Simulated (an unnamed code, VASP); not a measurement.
# Cu: VASP beside the unnamed code

Wanted: the spread between two codes on one cell, functional and k mesh. Of the first pair: The structure shown is the start of the unnamed-code relaxation below; VASP solves that cell, so the two are compared at the walk's first step.

Calculated with the unnamed code; plane waves, with VASP 6.6.1 beside it; PBEsol.

## Step 1: Starting point

The cell holds 3 atoms: 3 Cu. Cell: a = 2.553 Å, b = 2.553 Å, c = 31.020 Å, α = 90.0°, β = 90.0°, γ = 90.0°. It derives from Cu. Vacuum lies along c. The height across the vacuum is the one that the program set for its solve, not the one typed.

## Step 2: unnamed code: relaxation, PBEsol

The unnamed code runs on its PAW soft_1 files.

The two programs are compared at the cell with which this relaxation starts, whose forces are those of its first step.

input.yaml

```yaml
crystal:
  lattice:
    - [1.805, 1.805, 0.0]
    - [-1.805, 1.805, 0.0]
    - [0.0, 0.0, 16.61]
  atoms:
    - { symbol: Cu, position: [0.0, 0.0, 0.391331] }
    - { symbol: Cu, position: [0.5, 0.5, 0.5] }
    - { symbol: Cu, position: [0.0, 0.0, 0.608669] }
  periodic: [true, true, false]
kpoints:
  mp_grid: { grid: [16, 16, 1] }
hamiltonian:
  xc: pbesol
  pseudopotentials: { kind: paw, paw: { folder: soft_1 }, xc_functional: pbe }
scf:
  occupations: { method: gaussian, width: 0.1 }
output:
  forces: true
  stress: true
  eigenvalues: true
relax:
  adjacent_minimum: "off"
  f_tol: 0.005
  max_steps: 80
  cell: { stress_2d_tol: 0.02 }
```

Started as:

```sh
$ dft run input.yaml --threads 4 --pin off --max-ram 16384MiB --backend cpu --events-out ev --progress --plain --runs-dir out
```

Numbers of over 12 decimals in the logs are rounded to 6 here.

What it wrote:

```text
Warning: crystal.periodic: the lattice vector that does not repeat stood 0.000° off the slab's normal, 16.610 Å along it as the deck builds it. The run solves the slab on a vector along the normal, 31.020 Å long, with every atom where it was (on the deck's vector they left 13.00 Å outside them, and the widest stretch free of ions among them is 1.80 Å). A fractional position that the run reports is one of the run's ce [...]
crystal.periodic: the lattice vector that does not repeat stood 0.000° off the slab's normal, 16.610 Å along it as the deck builds it. The run solves the slab on a vector along the normal, 31.020 Å long, with every atom where it was (on the deck's vector they left 13.00 Å outside them, and the widest stretch free of ions among them is 1.80 Å). A fractional position that the run reports is one of the run's cell, which [...]
Engine: dft, aarch64-unknown-linux-gnu
Pseudopotentials: kind: paw
Pseudopotential: Cu, paw, valence charge 19, recommended cutoff 420 eV (normal), soft_1/Cu.paw
Functional definition: PBEsol
  exchange = pbesol_x
  correlation = pbesol_c
Crystal: 3 atoms, lattice volume = 202.128 Å³
Basis set: ecut = 420 eV, 3971 PW (Γ), exchange–correlation on 36×36×432 points (8 copies of the dense FFT grid, shifted against one another)
Bands: 35, of which v1, the nominal top of the filled ones, is band 29 counted from 1 (28 counted from 0)
Symmetry: 16 space group operations
Space group: P4/mmm (ITA 123), of the structure as read, at distance tolerance 5.9e-5 Å
k-points: 45 of 256
Non-local potential: Cu, projectors of the file, l = 0: 3, l = 1: 2, l = 2: 3, l = 3: 1
PAW form: soft (Blöchl's): semilocal exchange-correlation on the pseudo side does not see the compensation charge
PAW frozen core: Cu, regenerated for the run's functional, and the local potential with it (the file was generated under x = pbe(κ = 0.804, μ = 0.219515), c = pbe(β = 0.066725))
PAW one-centre angular grid: Cu, 590 points (default); XC on 64 Gauss nodes
Initial density: superposition of atomic densities (neutral atoms: chi_scale 0, normalization atom)
Initial wavefunctions: pseudopotential atomic-orbital guess
Functional: x = pbesol(κ = 0.804, μ = 0.123457), c = pbesol(β = 0.046)
SCF iter   1: F=—  HF=-19767.459832 eV  |F-HF|=—  |Δ(HF+E_count)|=         —  Δρ=1.11e-1  dr2=1.51e1  ethr=3.10e-3  ⟨swp⟩=14.2  Hψ=10565  notcnv=0
preconditioner: auto → LDOS  [metal: Δε(μ)=0.033 eV  Ē_g=7.252 eV  σ=0.100 eV  W_gap=0.18  n_scr=20 (ndim 8)  ℏωp=15.0 eV  f_vac=0.767  D(μ)=1.74/eV (n_scr^D=12)  β→1.0]
SCF iter   2: F=—  HF=-19782.167250 eV  |F-HF|=—  |Δ(HF+E_count)|=    1.47e1  Δρ=2.13e-1  dr2=5.11e1  ethr=3.10e-3  ⟨swp⟩=4.1  Hψ=5035  notcnv=0  defer=85  recentre
SCF iter   3: F=—  HF=-19764.956800 eV  |F-HF|=—  |Δ(HF+E_count)|=    1.72e1  Δρ=2.04e-2  dr2=8.94e-1  ethr=3.10e-3  ⟨swp⟩=4.3  Hψ=4846  notcnv=0  defer=81
[...]
preconditioner: auto → LDOS  [metal: Δε(μ)=0.028 eV  Ē_g=8.656 eV  σ=0.100 eV  W_gap=0.16  n_scr=22 (ndim 8)  ℏωp=15.7 eV  f_vac=0.768  D(μ)=1.44/eV (n_scr^D=10)  β→1.0]
SCF iter   2: F=—  HF=-19764.939092 eV  |F-HF|=—  |Δ(HF+E_count)|=   1.27e-3  Δρ=3.79e-3  dr2=1.59e-2  ethr=1.01e-5  ⟨swp⟩=3.0  Hψ=3210  notcnv=0  recentre
SCF iter   3: F=—  HF=-19764.936537 eV  |F-HF|=—  |Δ(HF+E_count)|=   2.55e-3  Δρ=1.53e-3  dr2=2.44e-3  ethr=1.01e-5  ⟨swp⟩=3.2  Hψ=3733  notcnv=0
SCF iter   4: F=—  HF=-19764.935992 eV  |F-HF|=—  |Δ(HF+E_count)|=   5.46e-4  Δρ=1.98e-4  dr2=6.32e-5  ethr=4.29e-6  ⟨swp⟩=2.4  Hψ=2534  notcnv=0  defer=1
SCF iter   5: F=—  HF=-19764.936078 eV  |F-HF|=—  |Δ(HF+E_count)|=   8.60e-5  Δρ=5.04e-5  dr2=7.69e-6  ethr=1.11e-7  ⟨swp⟩=3.2  Hψ=3214  notcnv=0  defer=1
SCF iter   6: F=—  HF=-19764.936086 eV  |F-HF|=—  |Δ(HF+E_count)|=   8.78e-6  Δρ=7.92e-5  dr2=7.50e-6  ethr=1.35e-8  ⟨swp⟩=3.0  Hψ=3324  notcnv=0  defer=1
iter 7 did not close the SCF: its close was put off until two iterations running show no level that it waits for move by more than its bar (scf_convergence_deferred on its scf_iter line)
SCF iter   7: F=-19764.936088 eV  HF=-19764.936087 eV  |F-HF|=5.42e-7  |Δ(HF+E_count)|=   6.49e-7  Δρ=9.61e-6  dr2=1.52e-7  ethr=5.26e-10  ⟨swp⟩=11.3  Hψ=10438  notcnv=0
[...]
SCF 4 converged in 10 iterations: F = -19764.936088 eV  dr2 = 1.95e-10
relax step   4: F+E_penalty+E_count = -19764.93608769 eV  Δ(F+E_penalty+E_count) = -4.551e-3 eV  max|allowed force component| = 1.615e-3 eV/Å  Δτ_max = 0.0261 Å  P = -0.009 N/m  Ω = 183.498 Å³  energy of the carried Pulay correction = +2.571e-3 eV  fix = [c, alpha, beta]  reactions: c +0.000 N/m  (10 SCF iters, dr2 threshold 3.00e-7 eV, accepted)
Initial wavefunctions: pseudopotential atomic-orbital guess (no wavefunctions were taken with the density)
[...]
SCF iter   1: F=—  HF=-19764.933127 eV  |F-HF|=—  |Δ(HF+E_count)|=         —  Δρ=1.02e-4  dr2=5.31e-6  ethr=8.22e-6  ⟨swp⟩=3.7  Hψ=14474  notcnv=0
eigensolver tolerance schedule: the retry pair's looser diagonalisation over-reported the residual by 880.91 of it (diagonalisation noise at an unbounded share of the residual, at the tolerance the schedule requests for it); recorded, not acted on — ethr = c·dr2/N_el stays at c = 1.0e-1
preconditioner: auto → LDOS  [metal: Δε(μ)=0.031 eV  Ē_g=8.651 eV  σ=0.100 eV  W_gap=0.17  n_scr=22 (ndim 8)  ℏωp=15.7 eV  f_vac=0.768  D(μ)=1.45/eV (n_scr^D=10)  β→1.0]
SCF iter   2: F=—  HF=-19764.933283 eV  |F-HF|=—  |Δ(HF+E_count)|=   1.56e-4  Δρ=6.07e-4  dr2=3.89e-4  ethr=9.32e-9  ⟨swp⟩=5.2  Hψ=5188  notcnv=0
SCF iter   3: F=—  HF=-19764.933307 eV  |F-HF|=—  |Δ(HF+E_count)|=   2.43e-5  Δρ=7.56e-4  dr2=5.46e-4  ethr=9.32e-9  ⟨swp⟩=4.2  Hψ=4323  notcnv=0
SCF iter   4: F=—  HF=-19764.933191 eV  |F-HF|=—  |Δ(HF+E_count)|=   1.16e-4  Δρ=9.09e-5  dr2=7.69e-6  ethr=9.32e-9  ⟨swp⟩=4.0  Hψ=4031  notcnv=0
SCF iter   5: F=—  HF=-19764.933193 eV  |F-HF|=—  |Δ(HF+E_count)|=   1.73e-6  Δρ=3.31e-5  dr2=1.45e-6  ethr=9.32e-9  ⟨swp⟩=3.3  Hψ=3236  notcnv=0
SCF iter   6: F=—  HF=-19764.933193 eV  |F-HF|=—  |Δ(HF+E_count)|=   2.33e-8  Δρ=6.45e-6  dr2=1.02e-7  ethr=2.54e-9  ⟨swp⟩=2.7  Hψ=2772  notcnv=0
SCF iter   7: F=—  HF=-19764.933193 eV  |F-HF|=—  |Δ(HF+E_count)|=   1.40e-7  Δρ=1.73e-6  dr2=6.87e-9  ethr=1.80e-10  ⟨swp⟩=2.6  Hψ=2636  notcnv=0
SCF iter   8: F=—  HF=-19764.933193 eV  |F-HF|=—  |Δ(HF+E_count)|=   2.11e-8  Δρ=3.08e-7  dr2=1.75e-10  ethr=1.21e-11  ⟨swp⟩=2.6  Hψ=2703  notcnv=0
SCF iter   9: F=—  HF=-19764.933193 eV  |F-HF|=—  |Δ(HF+E_count)|=   6.30e-9  Δρ=1.29e-7  dr2=2.46e-11  ethr=1.00e-12  ⟨swp⟩=2.7  Hψ=2527  notcnv=0
SCF iter  10: F=-19764.933193 eV  HF=-19764.933193 eV  |F-HF|=8.73e-11  |Δ(HF+E_count)|=  7.28e-12  Δρ=2.43e-8  dr2=6.22e-13  ethr=1.00e-12  ⟨swp⟩=10.6  Hψ=10570  notcnv=0
SCF 5 converged in 10 iterations: F = -19764.933193 eV  dr2 = 6.22e-13
relax step   5: F+E_penalty+E_count = -19764.93319331 eV  Δ(F+E_penalty+E_count) = +2.894e-3 eV  max|allowed force component| = 1.794e-3 eV/Å  Δτ_max = 0.0000 Å  P = -0.005 N/m  Ω = 183.498 Å³  fix = [c, alpha, beta]  reactions: c +0.000 N/m  stress off target by 4.92e-3 N/m on what of the cell is left free  SCF on the basis re-selected at this cell (its energy is not comparable with the rows above)  (10 SCF iters)
basis re-selected at this cell: Δ(F+E_penalty+E_count) = +2.894e-3 eV, ΔP = +0.004 N/m vs the last step (what re-selecting the basis moved, of the pressure what is left beyond the Pulay correction that the steps carried, after the strain that the cell walked since its last selection, with what the two solves' SCF thresholds leave and, on support functions, any second-order correction that the steps lacked; it is no m [...]
SCF converged after 10 iterations
Free energy (F): -19764.933193 eV
Harris-Foulkes:  -19764.933193 eV  (|F-HF|=8.73e-11)
Internal energy: -19764.925959 eV  (E = F + TS)
E sigma→0 (E₀):  -19764.929576 eV
Entropy (-TS):   -0.007235 eV (-2.412 meV/atom)
Fermi energy:    -4.854929 eV
--- Per-component energies (eV) ---
  E_band       = -2300.990741
  E_kinetic    = 788.173053
  E_local      = -311535.799328  (includes V_loc(G=0)·N_el)
  E_nonlocal   = 2680.081014
  E_hartree    = 154130.600707
  E_xc         = -204.733531
  E_vxc        = -265.284977  (∫ρ·V_xc dr)
  E_paw        = -5341.321505  (= ΣΔE_a)
  E_vpaw       = -2229.364909  (= ΣTr[D̂ρ^β])
  E_aug_tail   = 0.002753  (compensation charges beyond the density's cutoff)
  E_ewald      = 139717.452270
  E_core_change = 0.618608  (= ΣΔE_core)
  E_smearing   = -0.007235  (= −TS)
  E_closure    = 0.000000  (closes the sum)
  Σ components = -19764.933193   (vs F -19764.933193, Δ=0.00e0)
--- Forces (eV/Å), atoms counted from 1 ---
  atom   1  Cu     0.00000000     0.00000000     0.00179427
  atom   2  Cu    -0.00000000     0.00000000     0.00000000
  atom   3  Cu     0.00000000    -0.00000000    -0.00179427
  max |Σ_I F_I| component: 2.17e-19 eV/Å
--- 2D stress c σ (N/m, compression-positive) ---
       -0.004915      -0.000000       0.000000
       -0.000000      -0.004915       0.000000
        0.000000       0.000000       0.000000
  P = ½ c Tr σ = -0.0049 N/m
--- Band table (eV; the first three rows and the last of 45) ---
  k-point 0: bands = [... 25 lower, -6.3377, -6.3373, -6.3373, -6.2781, -6.1368, -4.2643, -0.2923 (-0.3052°), -0.0612 (-0.1076°), ... 2 higher]
  k-point 1: bands = [... 25 lower, -6.4719, -6.4070, -6.3074, -6.2969, -5.9291, -4.0260, -0.1979 (-0.2104°), 0.0416 (-0.0056°), ... 2 higher]
  k-point 2: bands = [... 25 lower, -6.6505, -6.4995, -6.3858, -6.2845, -5.5116, -3.4397, 0.0848 (0.0733°), 0.3496 (0.2997°), ... 2 higher]
  k-point 44: bands = [... 25 lower, -5.8198, -5.8196, -1.5298, -1.5298, 1.6478, 1.6478, 3.8294, 4.0546, ... 2 higher]
  ° read free of the cell's end (the report's vacuum.weakly_bound_levels)
--- Relaxed structure (4 steps of the walk, 4 accepted, 1 SCFs on fresh bases) ---
  F+E_penalty+E_count = -19764.93319331 eV   max|allowed force component| = 1.794e-3 eV/Å   (the final SCF, on the basis selected at the relaxed cell)
  cell:  # Å, volume = 183.4975 Å³
    - [1.719806, 1.719806, 0.0]
    - [-1.719806, 1.719806, 0.0]
    - [0.0, 0.0, 31.01996836]
  atoms:
    - { symbol: Cu, position: [0, 0, 0.208870] }
    - { symbol: Cu, position: [0.5, 0.5, 0.267731] }
    - { symbol: Cu, position: [0, 0, 0.326591] }
```

Wall time 40 s (4 threads of Arm Neoverse V1, shared host); peak memory 0.65 GiB.

Reading the cycles: dr2 is the Hartree energy of the density residual (eV), the measure of convergence; HF is the Harris–Foulkes estimate of the energy, which meets the free energy F at convergence.

## Step 3: VASP: single point, PBEsol, start cell, pair 1

The same cell, functional, mesh and smearing now go to VASP, with its own data sets.

Lines of VASP's logs that name or quote its potential files are left out.

INCAR

```
SYSTEM = Cu
PREC = Accurate
ENCUT = 520
EDIFF = 1E-06
NELM = 120
ISMEAR = 0
SIGMA = 0.1
LREAL = .FALSE.
ALGO = Normal
GGA = PS
NBANDS = 22
LASPH = .TRUE.
LORBIT = 11
LWAVE = .FALSE.
LCHARG = .FALSE.
ISIF = 2
LDIPOL = .TRUE.
IDIPOL = 3
DIPOL = 0.5 0.5 0.268
LVHAR = .TRUE.
GGA_COMPAT = .FALSE.
NELMDL = -8
KPAR = 2
```

POSCAR

```
Cu
1.0
    1.8050000000      1.8050000000      0.0000000000
   -1.8050000000      1.8050000000      0.0000000000
    0.0000000000      0.0000000000     31.0199680000
Cu
3
Direct
    0.0000000000      0.0000000000      0.2095427049
    0.5000000000      0.5000000000      0.2677307727
    0.0000000000      0.0000000000      0.3259188404
```

KPOINTS

```
Automatic mesh
0
Gamma
16 16 1
0 0 0
```

The projector-augmented-wave data sets are Cu (PBE family, release 64).

Started as:

```sh
$ mpirun -np 2 vasp_std
```

What it wrote:

```text
[banner, memory and clock lines left out]
running    2 mpi-ranks, on    1 nodes
 distrk:  each k-point on    1 cores,    2 groups
 distr:  one band on    1 cores,    1 groups

 POSCAR found type information on POSCAR Cu
 POSCAR found :  1 types and       3 ions
|                                                                             |
|               ----> ADVICE to this user running VASP <----                  |
|                                                                             |
|     You enforced a specific xc type in the INCAR file but a different       |
|     [... a line on the potential file left out ...]
|     I HOPE YOU KNOW WHAT YOU ARE DOING!                                     |
|                                                                             |

 LDA part: xc-table for (Slater+PW92), standard interpolation
 POSCAR, INCAR and KPOINTS ok, starting setup
 FFT: planning ... GRIDC
 FFT: planning ... GRID_SOFT
 FFT: planning ... GRID
 WAVECAR not read
 entering main loop
       N       E                     dE             d eps       ncg     rms          rms(c)
DAV:   1     0.247349774937E+03    0.24735E+03   -0.12502E+04  1980   0.137E+03
DAV:   2    -0.319201701325E+01   -0.25054E+03   -0.23936E+03  2004   0.320E+02
DAV:   3    -0.136810354702E+02   -0.10489E+02   -0.10026E+02  2362   0.104E+02
DAV:   4    -0.140753477015E+02   -0.39431E+00   -0.39107E+00  2244   0.223E+01
DAV:   5    -0.140861665831E+02   -0.10819E-01   -0.10814E-01  2716   0.302E+00
DAV:   6    -0.140865513430E+02   -0.38476E-03   -0.38474E-03  2542   0.497E-01
DAV:   7    -0.140865687901E+02   -0.17447E-04   -0.17447E-04  2816   0.871E-02
DAV:   8    -0.140865695970E+02   -0.80697E-06   -0.80686E-06  2026   0.158E-02    0.132E+01
DAV:   9    -0.128904046201E+02    0.11962E+01   -0.31173E+01  2316   0.124E+02    0.779E+00
DAV:  10    -0.114485140763E+02    0.14419E+01   -0.61848E+00  2322   0.611E+01    0.119E+00
DAV:  11    -0.114498331695E+02   -0.13191E-02   -0.51860E-01  2492   0.282E+01    0.117E+00
DAV:  12    -0.114344716600E+02    0.15362E-01   -0.13275E-01  2704   0.129E+01    0.920E-01
DAV:  13    -0.114226580903E+02    0.11814E-01   -0.74771E-02  2362   0.519E+00    0.188E-01
DAV:  14    -0.114211983559E+02    0.14597E-02   -0.36983E-03  2460   0.136E+00    0.101E-01
DAV:  15    -0.114208338063E+02    0.36455E-03   -0.10324E-03  2370   0.602E-01    0.227E-02
DAV:  16    -0.114206941147E+02    0.13969E-03   -0.25969E-04  2216   0.123E-01    0.161E-02
DAV:  17    -0.114207143789E+02   -0.20264E-04   -0.37762E-05  2696   0.121E-01    0.958E-03
DAV:  18    -0.114208684156E+02   -0.15404E-03   -0.24074E-05  2576   0.106E-01    0.107E-02
DAV:  19    -0.114210154789E+02   -0.14706E-03   -0.30389E-05  2284   0.767E-02    0.553E-03
DAV:  20    -0.114210319347E+02   -0.16456E-04   -0.16281E-06  1734   0.114E-02    0.442E-03
DAV:  21    -0.114210584449E+02   -0.26510E-04   -0.38747E-06  1636   0.308E-02    0.204E-03
DAV:  22    -0.114210639598E+02   -0.55149E-05   -0.51758E-07  1524   0.158E-02    0.137E-03
DAV:  23    -0.114210676264E+02   -0.36666E-05   -0.26709E-07  1338   0.101E-02    0.334E-04
DAV:  24    -0.114210685673E+02   -0.94086E-06   -0.74481E-08  1476   0.248E-03
   1 F= -.11421069E+02 E0= -.11417414E+02  d E =-.730826E-02
```

OUTCAR, selected parts (step 3):

```text
ion  position               nearest neighbor table
   1  0.000  0.000  0.210-   2 2.55   2 2.55   2 2.55   2 2.55
   2  0.500  0.500  0.268-   3 2.55   3 2.55   3 2.55   3 2.55   1 2.55   1 2.55   1 2.55   1 2.55

  LATTYP: Found a simple tetragonal cell.
 ALAT       =     2.5526554801
 C/A-ratio  =    12.1520386288

 Subroutine GETGRP returns: Found 16 space group operations
 (whereof  8 operations were pure point group operations)

The static configuration has the point symmetry C_4v.
 The point group associated with its full space group is D_4h.

 Found     45 irreducible k-points:

   k-points           NKPTS =     45   k-points in BZ     NKDIM =     45   number of bands    NBANDS=     22

   dimension x,y,z NGX =    20 NGY =   20 NGZ =  240
   dimension x,y,z NGXF=    40 NGYF=   40 NGZF=  480

   ENCUT  =  520.0 eV  38.22 Ry    6.18 a.u.   4.75  4.75 57.68*2*pi/ulx,y,z

   NELECT =      33.0000    total number of electrons

 k-points in reciprocal lattice and weights: Automatic mesh
   0.00000000  0.00000000  0.00000000       0.004
   0.06250000  0.00000000  0.00000000       0.016
   0.12500000  0.00000000  0.00000000       0.016
   0.18750000  0.00000000  0.00000000       0.016
   0.25000000  0.00000000  0.00000000       0.016
   0.31250000  0.00000000  0.00000000       0.016
   0.37500000  0.00000000  0.00000000       0.016
   0.43750000  0.00000000  0.00000000       0.016
   0.50000000  0.00000000  0.00000000       0.008
[...]
0.50000000  0.43750000  0.00000000       0.016
   0.50000000  0.50000000  0.00000000       0.004

 dipolmoment           0.000000      0.000000      0.000006 electrons x Angstroem

 average (electrostatic) potential at core
       1 -73.0978       2 -73.5169       3 -73.0978

 E-fermi :  -2.5418

 k-point     1 :       0.0000    0.0000    0.0000
  band No.  band energies     occupation
    ...
     14      -4.0314      2.00000
     15      -3.9735      2.00000
     16      -3.9735      2.00000
     17      -3.9516      2.00000
     18      -3.4981      2.00000
     19      -1.4359      0.00000
     20       1.8809      0.00000
     21       2.0817      0.00000
     22       2.2413      0.00000

 k-point     2 :       0.0625    0.0000    0.0000
  band No.  band energies     occupation
    ...
     14      -4.0791      2.00000
     15      -4.0645      2.00000
     16      -3.9740      2.00000
     17      -3.9480      2.00000
     18      -3.3437      2.00000
     19      -1.2551      0.00000
     20       1.9684      0.00000
     21       2.1743      0.00000
     22       2.3301      0.00000

 k-point     3 :       0.1250    0.0000    0.0000
  band No.  band energies     occupation
    ...
     14      -4.2472      2.00000
     15      -4.1601      2.00000
     16      -4.0314      2.00000
     17      -3.9284      2.00000
     18      -2.9839      2.00000
     19      -0.7790      0.00000
     20       2.2306      0.00000
     21       2.4518      0.00000
     22       2.5966      0.00000

  Total       -2.8436485     -2.8436485     -1.4780450      0.0000000      0.0000000      0.0000000
  in kB      -22.5403543    -22.5403543    -11.7158142      0.0000000      0.0000000      0.0000000
  external PRESSURE =     -18.9321743 kB  Pullay stress =       0.0000000 kB

  energy-cutoff  :      520.00
  volume of cell :      202.13
      direct lattice vectors                 reciprocal lattice vectors
     1.805000000  1.805000000  0.000000000     0.277008310  0.277008310  0.000000000
    -1.805000000  1.805000000  0.000000000    -0.277008310  0.277008310  0.000000000
     0.000000000  0.000000000 31.019968000     0.000000000  0.000000000  0.032237300

 POSITION                                       TOTAL-FORCE (eV/Angst)
 -----------------------------------------------------------------------------------
      0.00000      0.00000      6.50001         0.000000      0.000000      0.400975
      0.00000      1.80500      8.30500         0.000000     -0.000000     -0.000000
      0.00000      0.00000     10.10999        -0.000000      0.000000     -0.400975
 -----------------------------------------------------------------------------------
    total drift:                               -0.000000     -0.000000      0.000247

  FREE ENERGIE OF THE ION-ELECTRON SYSTEM (eV)
  ---------------------------------------------------
  free  energy   TOTEN  =       -11.4210685673 eV

  energy  without entropy=      -11.4137603036  energy(sigma->0) =      -11.41741444

 vacuum level on the upper side and lower side of the slab         2.150         2.150

 total charge
# of ion       s       p       d       tot
------------------------------------------
    1        0.441   0.265   9.200   9.907
    2        0.442   0.380   9.170   9.992
    3        0.441   0.265   9.200   9.907
--------------------------------------------------
tot          1.324   0.910  27.571  29.806

[... 3 further parts left out ...]
```

The run ends at a pressure of -1.89 GPa, with forces up to 0.40 eV/Å.

## Step 4: Side by side

Known differences besides the potentials themselves: the unnamed code cuts the interaction across the vacuum, VASP repeats the sheet with a dipole correction (LDIPOL); the data sets hold 57 valence electrons in the unnamed code (on its PAW soft_1 files) and 33 in VASP; the cutoff is 420 eV in the unnamed code and 520 eV in VASP; the unnamed code makes its cores anew for this functional, VASP keeps those of its PBE data sets. Total energies have different zeros and are not compared.

Forces (eV/Å; atoms numbered as in POSCAR):

```csv
atom,"unnamed code x, y, z","VASP x, y, z"
Cu1,"0.000, 0.000, 0.436","0.000, 0.000, 0.401"
Cu2,"0.000, 0.000, 0.000","0.000, 0.000, 0.000"
Cu3,"0.000, 0.000, -0.436","0.000, 0.000, -0.401"
```

The forces differ by 16 meV/Å r.m.s., which is 8.7 % of the r.m.s. force of 0.189 eV/Å (both taken over all components). Where the cell holds vacuum, a pressure given here is an average over it and none of the material.

[end of part 1 of 2]

[Lines on the potential files, build, host, timing and source positions are cut from VASP's logs without a mark.]

[Logs are printed without paths, hosts, clocks, repeated set-up lines and the standing remarks that a program may print on its own settings, such as how far it seeks lower states.]

[Hosts, paths, dates, database ids (printed as entryN), source tags and the programs' standing remarks are cut or masked in the printed files.]
